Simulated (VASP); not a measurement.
# Na3BrO (Pm-3m): formation energy of the defect Br_i (6-fold void), part 3 of 9

How easily does the defect Br_i (6-fold void) form in Na3BrO (Pm-3m)? The host is relaxed first, then a supercell is run with and without the defect. The start is a computed cell from the Materials Project.

VASP 6.6.1, plane waves and PAW; the level of theory is named at each step.

So far. Step 2 (Relaxing the host crystal): The run ended after 3 ionic steps, 0.002 eV below its first step, once forces and stress met EDIFFG = -0.02. The relaxed cell has a = 4.510 Å (conventional setting).

## 3. Screening in the host (continued)

Level of this step: PBEsol; plane waves and PAW (Na, Br, O) (VASP).

From OUTCAR (step 3):

```text
  LATTYP: Found a simple cubic cell.
 ALAT       =     4.5097260779

The static configuration has the point symmetry O_h .

 Found     10 irreducible k-points:

   dimension x,y,z NGX =    30 NGY =   30 NGZ =   30
   dimension x,y,z NGXF=    60 NGYF=   60 NGZF=   60

   ENCUT  =  400.0 eV  29.40 Ry    5.42 a.u.   7.35  7.35  7.35*2*pi/ulx,y,z

   NELECT =      16.0000    total number of electrons

  Total       -0.6458341     -0.6458341     -0.6458341      0.0000000      0.0000000      0.0000000
  in kB      -11.2818700    -11.2818700    -11.2818700      0.0000000      0.0000000      0.0000000
  external PRESSURE =     -11.2818700 kB  Pullay stress =       0.0000000 kB

  energy-cutoff  :      400.00
  volume of cell :       91.72
      direct lattice vectors                 reciprocal lattice vectors
     4.509726078  0.000000000  0.000000000     0.221742958  0.000000000  0.000000000
     0.000000000  4.509726078  0.000000000     0.000000000  0.221742958  0.000000000
     0.000000000  0.000000000  4.509726078     0.000000000  0.000000000  0.221742958

 POSITION                                       TOTAL-FORCE (eV/Angst)
 -----------------------------------------------------------------------------------
      0.00000      2.25486      2.25486         0.000000      0.000000      0.000000
      2.25486      0.00000      2.25486         0.000000      0.000000      0.000000
      2.25486      2.25486      0.00000         0.000000      0.000000      0.000000
      0.00000      0.00000      0.00000         0.000000      0.000000      0.000000
      2.25486      2.25486      2.25486         0.000000      0.000000      0.000000
 -----------------------------------------------------------------------------------
    total drift:                                0.000000      0.000000      0.000000

 MACROSCOPIC STATIC DIELECTRIC TENSOR (including local field effects in DFT)
 ------------------------------------------------------
           3.200458     0.000000    -0.000000
           0.000000     3.200458     0.000000
          -0.000000    -0.000000     3.200458
 ------------------------------------------------------

 PIEZOELECTRIC TENSOR (including local field effects)  for field in x, y, z        (C/m^2)
          XX          YY          ZZ          XY          YZ          ZX
  --------------------------------------------------------------------------------
  x     0.00000     0.00000     0.00000     0.00000     0.00000     0.00000
  y     0.00000     0.00000     0.00000     0.00000     0.00000     0.00000
  z     0.00000     0.00000     0.00000     0.00000     0.00000     0.00000

 BORN EFFECTIVE CHARGES (including local field effects) (in |e|, cummulative output)
 ---------------------------------------------------------------------------------
 ion    1
    1     0.79471     0.00000     0.00000
    2    -0.00000     1.12957    -0.00000
    3     0.00000     0.00000     1.12957
 ion    2
    1     1.12957    -0.00000     0.00000
    2     0.00000     0.79471     0.00000
    3     0.00000    -0.00000     1.12957
 ion    3
    1     1.12957     0.00000     0.00000
    2    -0.00000     1.12957     0.00000
    3    -0.00000    -0.00000     0.79471
 ion    4
    1    -1.19772     0.00000    -0.00000
    2     0.00000    -1.19772    -0.00000
    3     0.00000     0.00000    -1.19772
 ion    5
    1    -1.85613     0.00000     0.00000
    2    -0.00000    -1.85613     0.00000
    3    -0.00000     0.00000    -1.85613

 Eigenvectors and eigenvalues of the dynamical matrix
 ----------------------------------------------------

   1 f  =   11.405474 THz    71.662705 2PiTHz  380.445652 cm-1    47.169228 meV
             X         Y         Z           dx          dy          dz
      0.000000  2.254863  2.254863    -0.532340   -0.001461   -0.000000
      2.254863  0.000000  2.254863     0.002570    0.302599   -0.000000
      2.254863  2.254863  0.000000     0.002570   -0.001461    0.000000
      0.000000  0.000000  0.000000    -0.025409    0.014443   -0.000000
      2.254863  2.254863  2.254863     0.686839   -0.390421    0.000000

   2 f  =   11.405474 THz    71.662705 2PiTHz  380.445652 cm-1    47.169228 meV
             X         Y         Z           dx          dy          dz
      0.000000  2.254863  2.254863    -0.302599    0.002570    0.000000
      2.254863  0.000000  2.254863     0.001461   -0.532340   -0.000000
      2.254863  2.254863  0.000000     0.001461    0.002570    0.000000
      0.000000  0.000000  0.000000    -0.014443   -0.025409   -0.000000
      2.254863  2.254863  2.254863     0.390421    0.686839    0.000000

   3 f  =   11.405474 THz    71.662705 2PiTHz  380.445652 cm-1    47.169228 meV
             X         Y         Z           dx          dy          dz
      0.000000  2.254863  2.254863     0.000000    0.000000    0.002956
      2.254863  0.000000  2.254863     0.000000    0.000000    0.002956
      2.254863  2.254863  0.000000     0.000000    0.000000   -0.612333
      0.000000  0.000000  0.000000     0.000000    0.000000   -0.029227
      2.254863  2.254863  2.254863    -0.000000   -0.000000    0.790048

   4 f  =    6.503239 THz    40.861057 2PiTHz  216.924708 cm-1    26.895224 meV
             X         Y         Z           dx          dy          dz
      0.000000  2.254863  2.254863    -0.148470   -0.420078   -0.007669
[...]
0.000000  2.254863  2.254863     0.010081   -0.009623    0.432515
      2.254863  0.000000  2.254863    -0.007019    0.013821    0.432515
      2.254863  2.254863  0.000000    -0.007019   -0.009623   -0.621166
      0.000000  0.000000  0.000000    -0.001398   -0.001917    0.086163
      2.254863  2.254863  2.254863     0.007814    0.010713   -0.481489

   7 f  =    3.480549 THz    21.868937 2PiTHz  116.098630 cm-1    14.394389 meV
             X         Y         Z           dx          dy          dz
      0.000000  2.254863  2.254863    -0.000000    0.201538   -0.677012
      2.254863  0.000000  2.254863     0.032213   -0.000000    0.677012
      2.254863  2.254863  0.000000    -0.032213   -0.201538   -0.000000
      0.000000  0.000000  0.000000    -0.000000    0.000000    0.000000
      2.254863  2.254863  2.254863    -0.000000   -0.000000   -0.000000

   8 f  =    3.480549 THz    21.868937 2PiTHz  116.098630 cm-1    14.394389 meV
             X         Y         Z           dx          dy          dz
      0.000000  2.254863  2.254863     0.000000    0.113226    0.000495
      2.254863  0.000000  2.254863    -0.697983    0.000000   -0.000495
      2.254863  2.254863  0.000000     0.697983   -0.113226    0.000000
      0.000000  0.000000  0.000000    -0.000000   -0.000000   -0.000000
      2.254863  2.254863  2.254863     0.000000    0.000000    0.000000

   9 f  =    3.480549 THz    21.868937 2PiTHz  116.098630 cm-1    14.394389 meV
             X         Y         Z           dx          dy          dz
      0.000000  2.254863  2.254863     0.000000   -0.668253   -0.204095
      2.254863  0.000000  2.254863    -0.108548    0.000000    0.204095
      2.254863  2.254863  0.000000     0.108548    0.668253   -0.000000
      0.000000  0.000000  0.000000    -0.000000    0.000000    0.000000
      2.254863  2.254863  2.254863     0.000000    0.000000   -0.000000

  10 f  =    2.676627 THz    16.817744 2PiTHz   89.282668 cm-1    11.069635 meV
             X         Y         Z           dx          dy          dz
      0.000000  2.254863  2.254863     0.034176   -0.414092   -0.020047
      2.254863  0.000000  2.254863     0.045191   -0.313164   -0.020047
      2.254863  2.254863  0.000000     0.045191   -0.414092   -0.015161
      0.000000  0.000000  0.000000    -0.077119    0.706652    0.034210
      2.254863  2.254863  2.254863     0.023298   -0.213480   -0.010335

  11 f  =    2.676627 THz    16.817744 2PiTHz   89.282668 cm-1    11.069635 meV
             X         Y         Z           dx          dy          dz
      0.000000  2.254863  2.254863     0.311066    0.047307   -0.049956
      2.254863  0.000000  2.254863     0.411318    0.035776   -0.049956
      2.254863  2.254863  0.000000     0.411318    0.047307   -0.037780
      0.000000  0.000000  0.000000    -0.701919   -0.080729    0.085251
      2.254863  2.254863  2.254863     0.212050    0.024388   -0.025754

  12 f  =    2.676627 THz    16.817744 2PiTHz   89.282668 cm-1    11.069635 meV
             X         Y         Z           dx          dy          dz
      0.000000  2.254863  2.254863    -0.039233    0.014359   -0.413544
      2.254863  0.000000  2.254863    -0.051878    0.010859   -0.413544
      2.254863  2.254863  0.000000    -0.051878    0.014359   -0.312749
      0.000000  0.000000  0.000000     0.088530   -0.024503    0.705717
      2.254863  2.254863  2.254863    -0.026745    0.007403   -0.213197

  13 f/i=    0.010547 THz     0.066272 2PiTHz    0.351825 cm-1     0.043621 meV
             X         Y         Z           dx          dy          dz
      0.000000  2.254863  2.254863    -0.333141   -0.168036    0.010120
      2.254863  0.000000  2.254863    -0.332453   -0.168384    0.010120
      2.254863  2.254863  0.000000    -0.332453   -0.168036    0.010141
      0.000000  0.000000  0.000000    -0.621463   -0.314114    0.018917
      2.254863  2.254863  2.254863    -0.278706   -0.140870    0.008484

  14 f/i=    0.010547 THz     0.066272 2PiTHz    0.351825 cm-1     0.043621 meV
             X         Y         Z           dx          dy          dz
      0.000000  2.254863  2.254863     0.007833   -0.037788   -0.370641
      2.254863  0.000000  2.254863     0.007817   -0.037866   -0.370641
      2.254863  2.254863  0.000000     0.007817   -0.037788   -0.371407
      0.000000  0.000000  0.000000     0.014613   -0.070638   -0.692848
      2.254863  2.254863  2.254863     0.006553   -0.031679   -0.310720

  15 f/i=    0.010547 THz     0.066272 2PiTHz    0.351825 cm-1     0.043621 meV
             X         Y         Z           dx          dy          dz
      0.000000  2.254863  2.254863    -0.168507    0.330454   -0.037237
      2.254863  0.000000  2.254863    -0.168159    0.331137   -0.037237
      2.254863  2.254863  0.000000    -0.168159    0.330454   -0.037314
      0.000000  0.000000  0.000000    -0.314343    0.617725   -0.069608
      2.254863  2.254863  2.254863    -0.140973    0.277030   -0.031217

 MACROSCOPIC STATIC DIELECTRIC TENSOR IONIC CONTRIBUTION
 ------------------------------------------------------
           5.942016    -0.000000    -0.000000
          -0.000000     5.942016    -0.000000
          -0.000000    -0.000000     5.942016
 ------------------------------------------------------

 ELASTIC MODULI CONTR FROM IONIC RELAXATION (kBar)
 Direction    XX          YY          ZZ          XY          YZ          ZX
 --------------------------------------------------------------------------------
 XX           0.0000      0.0000      0.0000      0.0000      0.0000      0.0000
 YY           0.0000      0.0000      0.0000      0.0000      0.0000      0.0000
 ZZ           0.0000      0.0000      0.0000      0.0000      0.0000      0.0000
 XY           0.0000      0.0000      0.0000      0.0000      0.0000      0.0000
 YZ           0.0000      0.0000      0.0000      0.0000      0.0000      0.0000
 ZX           0.0000      0.0000      0.0000      0.0000      0.0000      0.0000
 --------------------------------------------------------------------------------

 PIEZOELECTRIC TENSOR IONIC CONTR  for field in x, y, z        (C/m^2)
          XX          YY          ZZ          XY          YZ          ZX
  --------------------------------------------------------------------------------
  x     0.00000     0.00000     0.00000     0.00000     0.00000     0.00000
  y     0.00000     0.00000     0.00000     0.00000     0.00000     0.00000
  z     0.00000     0.00000     0.00000     0.00000     0.00000     0.00000

[... 2 parts as in an earlier step ...]

[... 3 further parts left out ...]
```

CONTCAR:

```
Na3BrO
   1.00000000000000
     4.5097260778999999    0.0000000000000000    0.0000000000000000
     0.0000000000000000    4.5097260778999999    0.0000000000000000
     0.0000000000000000    0.0000000000000000    4.5097260778999999
  Na              Br              O
     3     1     1
Direct
     0.0000000000000000    0.5000000000000000    0.5000000000000000
     0.5000000000000000    0.0000000000000000    0.5000000000000000
     0.5000000000000000    0.5000000000000000    0.0000000000000000
     0.0000000000000000    0.0000000000000000    0.0000000000000000
     0.5000000000000000    0.5000000000000000    0.5000000000000000
```

Energies printed during the response cycles are not total energies of the cell. The dielectric response converges more slowly with the mesh than energies do, so tensor and charges may still move on a finer one.

Numbers from this step:

```yaml
pressure_of_the_cell: -1.128 GPa
largest_force_of_the_cell: 0 eV/Å
fermi_energy: 1.628 eV
gap_on_the_k_mesh: 1.987 eV
least_direct_gap_on_the_k_mesh: 1.987 eV
```

Electronic dielectric tensor with local fields:

```
3.20 0.00 0.00
0.00 3.20 0.00
0.00 0.00 3.20
```

Ionic part of the static dielectric tensor:

```
5.94 0.00 0.00
0.00 5.94 0.00
0.00 0.00 5.94
```

Born effective charge (e), principal values of the symmetric part by kind of site:

```tsv
atom	atoms with these values	low	middle	high	mean
Na1	3	0.79	1.13	1.13	1.02
Br4	1	-1.20	-1.20	-1.20	-1.20
O5	1	-1.86	-1.86	-1.86	-1.86
```

In full for Na1:

```
0.79 0.00 0.00
0.00 1.13 0.00
0.00 0.00 1.13
```

Infrared lines, with heights relative to the strongest:

```tsv
position (cm⁻¹)	lines merged	squared mode dipole, relative
89	3	28
116	3	0.0
217	3	46
380	3	100
```

The electrons screen with a mean of 3.20 and the ions add 5.94; the sum enters the correction.

Measured cost of this study's runs, whether or not they are used above (VASP), all on 4 MPI ranks of AMD EPYC 7R43 (Zen 3), shared host:

| run | level | formula | atoms | charge | k-mesh | cutoff | wall time |
| --- | --- | --- | --- | --- | --- | --- | --- |
| cell relaxation | PBEsol | Na3BrO | 5 | 0 | 4×4×4 | 520 eV | 17 s |
| DFPT phonons and dielectric response | PBEsol | Na3BrO | 5 | 0 | 5×5×5 | 400 eV | 1.8 min |
| SCF | PBEsol | Na3BrO | 60 | 0 | 1×1×1 | 400 eV | 26 s |
| relaxation of atoms | PBEsol | Br | 2 | 0 | 1×1×1 | 400 eV | 14 s |
| relaxation of atoms | PBEsol, spin-polarised | Na36Br13O12 | 61 | 0 | 1×1×1 | 400 eV | 26 min |
| relaxation of atoms | PBEsol | Na36Br13O12 | 61 | -1 | 1×1×1 | 400 eV | 5.3 min |
| partial density | PBEsol | Na36Br13O12 | 61 | -1 | 1×1×1 | 400 eV | 7.2 s |
| relaxation of atoms | PBEsol | Na36Br13O12 | 61 | +1 | 1×1×1 | 400 eV | 8.8 min |

(Part 3 of 9 ends here.)

[Lines on the potential files, build, host, timing and source positions are cut from VASP's logs without a mark.]

[Logs are printed without paths, hosts, clocks, repeated set-up lines and the standing remarks that a program may print on its own settings, such as how far it seeks lower states.]

[Hosts, paths, dates, database ids (printed as entryN), source tags and the programs' standing remarks are cut or masked in the printed files.]

[In band tables of VASP the shares of atoms and orbitals are scaled to a sum of 1 inside the atoms' spheres.]

[Runs that stopped without an error message from VASP are left out.]
